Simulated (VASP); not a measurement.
Crystal: HfIn2Se5.

```
Hf In Se
1.0
     3.91526   -0.00226    0.02869
    -1.95959    3.30230   -0.04735
     0.12834   -0.17051   18.46778
Hf In Se
1 2 5
Direct
  0.96966 0.96190 0.00039
  0.36120 0.72968 0.38631
  0.70547 0.38552 0.60204
  0.64610 0.33486 0.92004
  0.33327 0.64780 0.08149
  0.67995 0.31268 0.32151
  0.34620 0.69897 0.69019
  0.00797 0.97956 0.49320
```

The cell was built by a generator and needn't be a form met in nature.

| Item | Value |
| --- | --- |
| Program | VASP 6.6.1 |
| Task | relaxation of cell and atoms |
| Functional | PBE |
| Potentials or basis | VASP PAW PBE potentials, release 64 (Hf_pv, In_d, Se) |
| Cutoff | 520 eV |
| k mesh | 7 × 7 × 2 |
| Occupations | gaussian, width 0.15 eV |
| Spin | no spin polarisation |

At the start: pressure 2.7 GPa; volume 29.83 Å³/atom.

**Question.** Where does the relaxation end?

**Answer.** Over 29 steps the energy falls by 123.0 meV/atom and the volume is 30.32 Å³/atom (+1.6 %); space group P1 (No. 1, to 0.05 Å).

The path:
```
step  energy change (eV)  largest force (eV/Å)  pressure (GPa)  volume (Å³)
   1              0.0000                4.1356            2.69       238.66
   2             -0.5751                1.1933           -3.21       256.15
   3             -0.6887                1.2412           -1.69       249.73
   4             -0.8744                0.5644            0.21       240.80
   5             -0.8846                0.4847            0.97       238.12
   6             -0.9360                0.2333            0.06       240.74
   7             -0.9366                0.2302           -0.01       241.04
   8             -0.9504                0.2019           -0.13       241.17
   9             -0.9540                0.1843           -0.17       241.26
  10             -0.9586                0.1562            0.09       240.03
  11             -0.9594                0.1455            0.40       238.74
  12             -0.9618                0.1542            0.44       238.84
  13             -0.9669                0.1335            0.29       239.15
  14             -0.9673                0.2082            0.08       239.75
  15             -0.9688                0.1496            0.19       239.46
  16             -0.9720                0.1232            0.03       240.22
  17             -0.9744                0.1468           -0.34       241.52
  18             -0.9765                0.1248           -0.15       241.37
  19             -0.9782                0.1024           -0.04       241.17
  20             -0.9778                0.1376            0.26       240.78
  21             -0.9785                0.0968            0.11       241.02
  22             -0.9802                0.0785            0.10       241.25
  23             -0.9826                0.0460            0.06       241.94
  24             -0.9827                0.0508            0.05       242.08
  25             -0.9833                0.0395           -0.02       242.44
  26             -0.9834                0.0519           -0.12       242.93
  27             -0.9837                0.0356           -0.08       242.80
  28             -0.9837                0.0348           -0.05       242.75
  29             -0.9840                0.0246           -0.01       242.58
```

Final structure:
```yaml
crystal:
  lattice:
    - [3.91077, -0.00816, 0.00583]
    - [-1.96226, 3.42698, -0.02464]
    - [0.01643, -0.12206, 18.12226]
  atoms:
    - { symbol: Hf, position: [0.98376, 0.98344, 0.00079] }
    - { symbol: In, position: [0.36764, 0.71462, 0.39124] }
    - { symbol: In, position: [0.69211, 0.38282, 0.60622] }
    - { symbol: Se, position: [0.64773, 0.30846, 0.91804] }
    - { symbol: Se, position: [0.31692, 0.65208, 0.08340] }
    - { symbol: Se, position: [0.68941, 0.36236, 0.31490] }
    - { symbol: Se, position: [0.36815, 0.72910, 0.68226] }
    - { symbol: Se, position: [0.98408, 0.91808, 0.49834] }
```

The PBE cell relaxation behind this (8 atoms in its input) needed 8.4 min of wall time on 4 MPI ranks of Intel Xeon 6975P-C (Granite Rapids). Launch command: `mpirun -np 4 vasp_std > vasp.out`. The host was shared with other jobs, which can slow a run.

Refining the calculation:

There is a warning in the output of the VASP run above:

```
You have a (more or less) 'small supercell' and for smaller cells
it is recommended to use the reciprocal-space projection scheme!
The real-space optimization is not efficient for small cells and it
is also less accurate ...
Therefore, set LREAL=.FALSE. in the INCAR file.
```

LREAL = Auto evaluates the projectors on a real-space grid. That approximation is meant to save time in large cells, and LREAL = .FALSE. avoids its error.

The run was repeated with this line in the INCAR, and nothing else changed:

```
LREAL = .FALSE.
```

The warning no longer appears.

|  | first run | second run |
| --- | --- | --- |
| relaxed volume per atom (Å³) | 30.32 | 30.27 |

Here the values hardly move, which could only be known by checking.

Both runs used VASP 6.6.1, the later one in a build with local bug fixes. The second took 71 min on one core of an Intel Xeon Platinum 8259CL, on a shared host.
